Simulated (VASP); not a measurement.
K3TaO3:

```
K Ta O
1.0
     6.35446    0.00000    0.00000
    -3.17723    5.50312    0.00000
     0.00000    0.00000    5.12846
K Ta O
3 1 3
Direct
  0.50000 0.00000 0.50000
  0.00000 0.50000 0.50000
  0.50000 0.50000 0.50000
  0.00000 0.00000 0.50000
  0.50000 0.00000 0.00000
  0.00000 0.50000 0.00000
  0.50000 0.50000 0.00000
```

The cell was built from a structure type or drawn by symmetry, and may not be a known phase.

```yaml
Program: VASP 6.6.1
Task: relaxation of cell and atoms
Functional: PBE
Potentials_or_basis: VASP PAW PBE potentials, release 64 (K_sv, Ta_pv, O)
Cutoff: 600 eV
k_mesh: 2 × 2 × 3
Occupations: gaussian, width 0.15 eV
Spin: no spin polarisation
```

At the start: pressure 0.3 GPa; volume 25.62 Å³/atom.

Task: Where does the relaxation end?

Result: Over 11 steps the energy falls by 231.3 meV/atom and the volume is 32.84 Å³/atom (+28.2 %); space group P6/mmm (No. 191, to 0.1 Å) before and after.

Step by step:
| step | energy change (eV) | largest force (eV/Å) | pressure (GPa) | volume (Å³) |
| --- | --- | --- | --- | --- |
| 1 | 0.0000 | 0.0000 | 0.25 | 179.34 |
| 2 | -0.8081 | 0.0000 | 1.89 | 179.64 |
| 3 | -1.0507 | 0.0000 | 2.70 | 178.75 |
| 4 | 0.7321 | 0.0000 | 12.93 | 173.66 |
| 5 | -1.0813 | 0.0000 | 2.76 | 178.49 |
| 6 | -0.8843 | 0.0000 | 5.92 | 176.55 |
| 7 | -1.1122 | 0.0000 | 3.00 | 178.11 |
| 8 | -1.0806 | 0.0000 | 4.21 | 177.40 |
| 9 | -1.1162 | 0.0000 | 3.40 | 177.85 |
| 10 | -1.4138 | 0.0000 | 1.91 | 195.93 |
| 11 | -1.6191 | 0.0000 | -0.02 | 229.85 |

Final structure:
```xyz
7
Lattice="7.7248 0.0000 0.0000 -3.8624 6.6899 0.0000 0.0000 0.0000 4.4478" Properties=species:S:1:pos:R:3 pbc="T T T"
K     3.8624    0.0000    2.2239
K     5.7936    3.3449    2.2239
K     1.9312    3.3449    2.2239
Ta    7.7248    0.0000    2.2239
O     3.8624    0.0000    4.4478
O    -1.9312    3.3449    0.0000
O     1.9312    3.3449    4.4478
```

Caveat: the k points lie up to 0.47 Å⁻¹ apart in the final cell; the volume moved by over 15 % at a fixed basis, so the end points are rough.

Cost: the PBE cell relaxation behind this (7 atoms in its input) took 11 min of wall time on one MPI rank of Intel Xeon 6975P-C (Granite Rapids). Launch command: `mpirun -np 1 vasp_std > vasp.out`. The host was shared with other jobs.

A closer look at the VASP input:

The output of the VASP run above holds a warning:

```
Your highest band is occupied at some k-points! Unless you are
performing a calculation for an insulator or semiconductor, without
unoccupied bands, you have included TOO FEW BANDS!! Please increase
the parameter NBANDS in file INCAR to ensure that the highest band
is unoccupied at all k-points. It is always recommended to include
a few unoccupied bands to accelerate the convergence of
molecular-dynamics runs (even for insulators or semiconductors),
since the presence of unoccupied bands improves wavefunction
prediction and helps to suppress 'band-crossings'.
```

With 33 bands the highest one wasn't always empty. A run without an empty band can't tell whether further states should be occupied, and if they should, its results are off.

The run was repeated with this line in the INCAR, and nothing else changed:

```
NBANDS = 47
```

The warning no longer appears.

|  | first run | second run |
| --- | --- | --- |
| relaxed volume per atom (Å³) | 32.84 | 32.86 |
| relaxed length of the first cell vector (Å) | 7.725 | 7.727 |
| relaxed length of the third cell vector (Å) | 4.448 | 4.448 |

Here the values hardly move, which could only be known by checking. The table's cell vectors are those of the input file, which needn't be the axes named or drawn above.

Both runs used VASP 6.6.1, the later one in a build with local bug fixes. The second took 11 min on one core of an Intel Xeon 6975P-C, on a shared host.
